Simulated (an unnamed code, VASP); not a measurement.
# WN2 in two plane-wave programs

Aim: how closely do two programs agree when they are given the same cell, functional and k mesh? The cell is taken from a series of VASP runs on this material, whose earlier steps may have relaxed, scaled or displaced it; both programs get it as it stands. Valence electrons are named where the data sets of a main pair hold unlike numbers.

Main program and level: unnamed code; plane waves, with VASP 6.6.1 beside it; HSE06.

### Step 1. The starting structure

The structure is hexagonal, space group P-6m2 (No. 187). The conventional cell has a = 2.916 Å, b = 2.916 Å, c = 3.901 Å, α = 90.00°, β = 90.00°, γ = 120.00°. Nearest to W lie 6 N at 2.09 Å. Nearest to N lie 1 N at 1.41 Å and 3 W at 2.09 Å. Farther neighbours and most contacts between anions are not listed.

### Step 2. VASP: band structure, HSE06

The same path points are solved in both programs, so levels can be compared one by one.

Lines of VASP's logs that name or quote its potential files are left out.

The run reads the wave functions of an earlier VASP run, which isn't shown here.

File INCAR:

```
SYSTEM = WN2
PREC = Accurate
ENCUT = 520
EDIFF = 1E-06
NELM = 100
ISMEAR = 0
SIGMA = 0.02
LREAL = .FALSE.
ALGO = Normal
LHFCALC = .TRUE.
AEXX = 0.25
GGA = PE
HFSCREEN = 0.2
LASPH = .TRUE.
NBANDS = 14
PRECFOCK = Fast
LORBIT = 11
LWAVE = .FALSE.
LCHARG = .FALSE.
KPAR = 4
ISIF = 2
```

File POSCAR:

```
WN2
1.0
    2.9164120520      0.0000000000      0.0000000000
   -1.4582060260      2.5256869250      0.0000000000
    0.0000000000      0.0000000000      3.9011090000
W N
1 2
Direct
    0.6666666670      0.3333333330      0.5000000000
    0.0000000000      0.0000000000      0.8186871554
    0.0000000000      0.0000000000      0.1813128446
```

File KPOINTS:

```
Automatic mesh
0
Gamma
6 6 4
0 0 0
```

File KPOINTS_OPT:

```
Line mode
8
Line-mode
Reciprocal
  0.00000000   0.00000000   0.00000000 GAMMA
  0.50000000   0.00000000   0.00000000 M

  0.50000000   0.00000000   0.00000000 M
  0.33333333   0.33333333   0.00000000 K

  0.33333333   0.33333333   0.00000000 K
  0.00000000   0.00000000   0.00000000 GAMMA

  0.00000000   0.00000000   0.00000000 GAMMA
  0.00000000   0.00000000   0.50000000 A

  0.00000000   0.00000000   0.50000000 A
  0.50000000   0.00000000   0.50000000 L

  0.50000000   0.00000000   0.50000000 L
  0.33333333   0.33333333   0.50000000 H

  0.33333333   0.33333333   0.50000000 H
  0.00000000   0.00000000   0.50000000 A

  0.50000000   0.00000000   0.50000000 L
  0.50000000   0.00000000   0.00000000 M

  0.33333333   0.33333333   0.00000000 K
  0.33333333   0.33333333   0.50000000 H
```

The projector-augmented-wave data sets are W and N (LDA family, release 64).

Started as:

```bash
> mpirun -np 4 vasp_std
```

Numbers of over 12 decimals in the logs are rounded to 6 here.

Output:

```text
[banner, memory and clock lines left out]
running    4 mpi-ranks, on    1 nodes
 distrk:  each k-point on    1 cores,    4 groups
 distr:  one band on    1 cores,    1 groups

 POSCAR found type information on POSCAR W N
 POSCAR found :  2 types and       3 ions
|                                                                             |
|               ----> ADVICE to this user running VASP <----                  |
|                                                                             |
|     You enforced a specific xc type in the INCAR file but a different       |
|     [... a line on the potential file left out ...]
|     I HOPE YOU KNOW WHAT YOU ARE DOING!                                     |
|                                                                             |

 LDA part: xc-table for (Slater+PW92), standard interpolation
 found WAVECAR, reading the header
 POSCAR, INCAR and KPOINTS ok, starting setup
 FFT: planning ... GRIDC
 FFT: planning ... GRID_SOFT
 FFT: planning ... GRID
 reading WAVECAR
 the WAVECAR file was read successfully
 initial charge from wavefunction
 entering main loop
       N       E                     dE             d eps       ncg     rms          rms(c)
DAV:   1    -0.366029436351E+02   -0.36603E+02   -0.93828E-01   648   0.119E+01    0.795E+00
DAV:   2    -0.366006683899E+02    0.22752E-02   -0.17375E-02   762   0.100E+00    0.462E+00
DAV:   3    -0.365978866119E+02    0.27818E-02   -0.33855E-03   702   0.449E-01    0.264E+00
DAV:   4    -0.365970972206E+02    0.78939E-03   -0.12474E-03   642   0.284E-01    0.156E+00
DAV:   5    -0.365969669777E+02    0.13024E-03   -0.33034E-04   690   0.147E-01    0.902E-01
DAV:   6    -0.365969393044E+02    0.27673E-04   -0.47751E-05   714   0.605E-02    0.513E-01
DAV:   7    -0.365969355946E+02    0.37098E-05   -0.94581E-06   714   0.266E-02    0.299E-01
DAV:   8    -0.365969355937E+02    0.83469E-09   -0.18655E-06   542   0.122E-02
   1 F= -.36596936E+02 E0= -.36596936E+02  d E =-.115291E-18
 Start KPOINTS_OPT (optional k-point list driver)
k-point batch [1-21\72]
       N       E                     dE             ncg
DAV:   1     0.157232817912E+04   -0.89047E+04      588
DAV:   2    -0.290289659348E+03   -0.18626E+04      752
DAV:   3    -0.417461109768E+03   -0.12717E+03      750
DAV:   4    -0.419494845552E+03   -0.20337E+01      810
DAV:   5    -0.419516675399E+03   -0.21830E-01      756
DAV:   6    -0.419516888670E+03   -0.21327E-03      714
DAV:   7    -0.419516891167E+03   -0.24971E-05      586
DAV:   8    -0.419516891223E+03   -0.56149E-07      546
[...]
k-point batch [64-72\72]
       N       E                     dE             ncg
DAV:   1     0.781309927164E+04   -0.60895E+04      252
DAV:   2     0.707782454869E+04   -0.73527E+03      300
DAV:   3     0.703089604551E+04   -0.46929E+02      336
DAV:   4     0.703010798681E+04   -0.78806E+00      354
DAV:   5     0.703010079496E+04   -0.71918E-02      348
DAV:   6     0.703010071182E+04   -0.83148E-04      318
DAV:   7     0.703010071024E+04   -0.15738E-05      274
DAV:   8     0.703010071020E+04   -0.44487E-07      252
```

Hardware: 4 MPI ranks of Intel Xeon Platinum 8488C (Sapphire Rapids), shared host.

From OUTCAR (step 2):

```text
ion  position               nearest neighbor table
   1  0.667  0.333  0.500-   2 2.09   3 2.09   2 2.09   3 2.09   2 2.09   3 2.09
   2  0.000  0.000  0.819-   3 1.41   1 2.09   1 2.09   1 2.09
   3  0.000  0.000  0.181-   2 1.41   1 2.09   1 2.09   1 2.09

  LATTYP: Found a hexagonal cell.
 ALAT       =     2.9164120520
 C/A-ratio  =     1.3376398569

 Subroutine GETGRP returns: Found 12 space group operations
 (whereof 12 operations were pure point group operations)

The static configuration has the point symmetry D_3h.

 Found     21 irreducible k-points:

   k-points           NKPTS =     21   k-points in BZ     NKDIM =    144   number of bands    NBANDS=     14

   dimension x,y,z NGX =    24 NGY =   24 NGZ =   30
   dimension x,y,z NGXF=    48 NGYF=   48 NGZF=   60

   ENCUT  =  520.0 eV  38.22 Ry    6.18 a.u.   5.42  5.42  7.25*2*pi/ulx,y,z

   NELECT =      16.0000    total number of electrons

 k-points in reciprocal lattice and weights: Automatic mesh
   0.00000000  0.00000000  0.00000000       0.007
   0.16666667 -0.00000000  0.00000000       0.042
   0.33333333  0.00000000  0.00000000       0.042
   0.50000000 -0.00000000  0.00000000       0.021
   0.16666667  0.16666667  0.00000000       0.042
   0.33333333  0.16666667  0.00000000       0.083
   0.33333333  0.33333333  0.00000000       0.014
   0.00000000  0.00000000  0.25000000       0.014
   0.16666667 -0.00000000  0.25000000       0.083
[...]
0.33333333  0.16666667  0.50000000       0.083
   0.33333333  0.33333333  0.50000000       0.014

  exchange ACFDT corr.  =         0.00000000  see jH, gK, PRB 81, 115126

 average (electrostatic) potential at core
       1 -34.9972       2 -57.4331       3 -57.4331

 E-fermi :   7.9205

 k-point     1 :       0.0000    0.0000    0.0000
  band No.  band energies     occupation
    ...
      4       0.8727      2.00000
      5       0.8727      2.00000
      6       5.4239      2.00000
      7       5.4239      2.00000
      8       6.4134      2.00000
      9       9.7579      0.00000
     10       9.7579      0.00000
     11      12.2940      0.00000
     12      13.0519      0.00000
     13      13.0519      0.00000
    ...

 k-point     2 :       0.1667   -0.0000    0.0000
  band No.  band energies     occupation
    ...
      4      -0.1837      2.00000
      5       1.2391      2.00000
      6       4.7664      2.00000
      7       5.1852      2.00000
      8       5.6402      2.00000
      9       9.9629      0.00000
     10      10.1843      0.00000
     11      13.0080      0.00000
     12      14.0199      0.00000
     13      14.4566      0.00000
    ...

 k-point     3 :       0.3333    0.0000    0.0000
  band No.  band energies     occupation
    ...
      4      -1.4879      2.00000
      5       1.8571      2.00000
      6       3.7502      2.00000
      7       4.5252      2.00000
      8       4.9876      2.00000
      9      10.9463      0.00000
     10      11.0183      0.00000
     11      13.6318      0.00000
     12      15.6604      0.00000
     13      17.7715      0.00000
    ...

  Total       -1.8506305     -1.8506305     -2.2336365      0.0000000     -0.0000000      0.0000000
  in kB     -103.1843472   -103.1843472   -124.5393513      0.0000000     -0.0000000      0.0000000
  external PRESSURE =    -110.3026819 kB  Pullay stress =       0.0000000 kB

  energy-cutoff  :      520.00
  volume of cell :       28.74
      direct lattice vectors                 reciprocal lattice vectors
     2.916412052  0.000000000  0.000000000     0.342887076  0.197965945  0.000000000
    -1.458206026  2.525686925  0.000000000     0.000000000  0.395931891  0.000000000
     0.000000000  0.000000000  3.901109000     0.000000000  0.000000000  0.256337365

 POSITION                                       TOTAL-FORCE (eV/Angst)
 -----------------------------------------------------------------------------------
      1.45821      0.84190      1.95055        -0.000000     -0.000000      0.000000
      0.00000      0.00000      3.19379        -0.000000      0.000000     -0.179789
      0.00000      0.00000      0.70732         0.000000      0.000000      0.179789
 -----------------------------------------------------------------------------------
    total drift:                                0.000000     -0.000000     -0.000000

  FREE ENERGIE OF THE ION-ELECTRON SYSTEM (eV)
  ---------------------------------------------------
  free  energy   TOTEN  =       -36.5969355937 eV

  energy  without entropy=      -36.5969355937  energy(sigma->0) =      -36.59693559

 total charge
# of ion       s       p       d       tot
------------------------------------------
    1        0.711   0.915   4.497   6.123
    2        1.232   2.513   0.000   3.745
    3        1.232   2.513   0.000   3.745
--------------------------------------------------
tot          3.175   5.941   4.497  13.613

[... 3 further parts left out ...]
```

This run has no spin polarisation, so a moment on W, if there is one, isn't seen. The PAW data sets were made with LDA, a small mismatch for this functional. The data set W keeps the semicore shell frozen, which is cheaper and a little less accurate.

[end of part 1 of 2]

[Lines on the potential files, build, host, timing and source positions are cut from VASP's logs without a mark.]

[Logs are printed without paths, hosts, clocks, repeated set-up lines and the standing remarks that a program may print on its own settings, such as how far it seeks lower states.]

[Hosts, paths, dates, database ids (printed as entryN), source tags and the programs' standing remarks are cut or masked in the printed files.]

[VASP runs that did not converge can be left out without a line of their own.]
